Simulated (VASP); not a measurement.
## Si3Ge in VASP: the effect of exact exchange

Crystal: Si3Ge.

```
CELL_PARAMETERS angstrom
2.71500 0.00000 0.00000
-1.35750 2.35126 0.00000
0.00000 0.00000 10.11061
ATOMIC_POSITIONS crystal
Si 0.00000 0.00000 0.50000
Si 0.00000 0.00000 0.74356
Si 0.00000 0.00000 0.25644
Ge 0.00000 0.00000 0.00000
```

The cell was built by a generator and needn't be a form met in nature.

Alike in all runs:

| Item | Value |
| --- | --- |
| Program | VASP 6.6.1 |
| Task | single point |
| Functional | PBE0(alpha) |
| Potentials or basis | VASP PAW PBE potentials, release 64 (Si, Ge_d) |
| Cutoff | 520 eV |
| k mesh | 6 × 6 × 2 |
| Occupations | fermi-dirac, width 0.05 eV |
| Spin | no spin polarisation |

```tsv
exact exchange	pressure (GPa)	largest force (eV/Å)
0.05	-0.9	0.22
0.1	-1.6	0.23
0.15	-2.7	0.31
0.2	?	?
0.25	-4.5	0.38
0.3	-5.2	0.39
```

Q: What does the run with exact exchange 0.2 give?

A: Pressure -3.7 GPa; largest force 0.37 eV/Å.

Worked out: A parabola through the other rows of the pressure, of slope -17.5 GPa per unit of exact exchange there, gives -3.5 GPa, against the run's -3.7. A parabola through the other rows of the largest force, of slope 0.705 eV/Å per unit of exact exchange there, gives 0.34 eV/Å, against the run's 0.37.

Caveats: all runs use coarse meshes; the PAW data sets were made with another functional, which shifts forces and pressure a little.

Timing: 6 timed runs behind this (PBE0(alpha) single point; inputs of 4 atoms) took 14 to 30 min of wall time each (median 19 min), on one MPI rank of Intel Xeon Platinum 8259CL (Skylake/Cascade Lake). Launch command: `mpirun -np 1 vasp_std > vasp.out`. The hosts were shared, so the times are rough.

Follow-up:

The output of the VASP runs behind these results holds a warning:

```
Your highest band is occupied at some k-points! Unless you are
performing a calculation for an insulator or semiconductor, without
unoccupied bands, you have included TOO FEW BANDS!! Please increase
the parameter NBANDS in file INCAR to ensure that the highest band
is unoccupied at all k-points. It is always recommended to include
a few unoccupied bands to accelerate the convergence of
molecular-dynamics runs (even for insulators or semiconductors),
since the presence of unoccupied bands improves wavefunction
prediction and helps to suppress 'band-crossings'.
```

With so few bands the highest one wasn't always empty. A run without an empty band can't tell whether further states should be occupied, and if they should, its results are off.

The runs in the next table were repeated with the change shown and all else as before. The warning no longer appears.

| run | change | quantity | first run | second run |
| --- | --- | --- | --- | --- |
| Si3Ge, PBE0(alpha), 6×6×2 mesh, AEXX 0.3 | NBANDS default → 24 | pressure (GPa) | -5.22 | -2.65 |
| Si3Ge, PBE0(alpha), 6×6×2 mesh, AEXX 0.25 | NBANDS default → 24 | largest force on an atom (eV/Å) | 0.385 | 0.004 |
| Si3Ge, PBE0(alpha), 6×6×2 mesh, AEXX 0.2 | NBANDS default → 24 | pressure (GPa) | -3.72 | -1.93 |
| Si3Ge, PBE0(alpha), 6×6×2 mesh, AEXX 0.15 | NBANDS default → 24 | pressure (GPa) | -2.71 | -1.11 |
| Si3Ge, PBE0(alpha), 6×6×2 mesh, AEXX 0.1 | NBANDS default → 24 | pressure (GPa) | -1.61 | -0.42 |
| Si3Ge, PBE0(alpha), 6×6×2 mesh, AEXX 0.05 | NBANDS default → 24 | largest force on an atom (eV/Å) | 0.221 | 0.191 |

As far as this setting goes, the second runs' values are the better ones. The other settings and the input cells are as before, and weren't tested. What the text above works out from the first values needs another look.

All runs used VASP 6.6.1, the later ones in a build with local bug fixes that don't change this comparison. The second runs took 12 min to 23 min each on one core of an Intel Xeon, on a shared host.
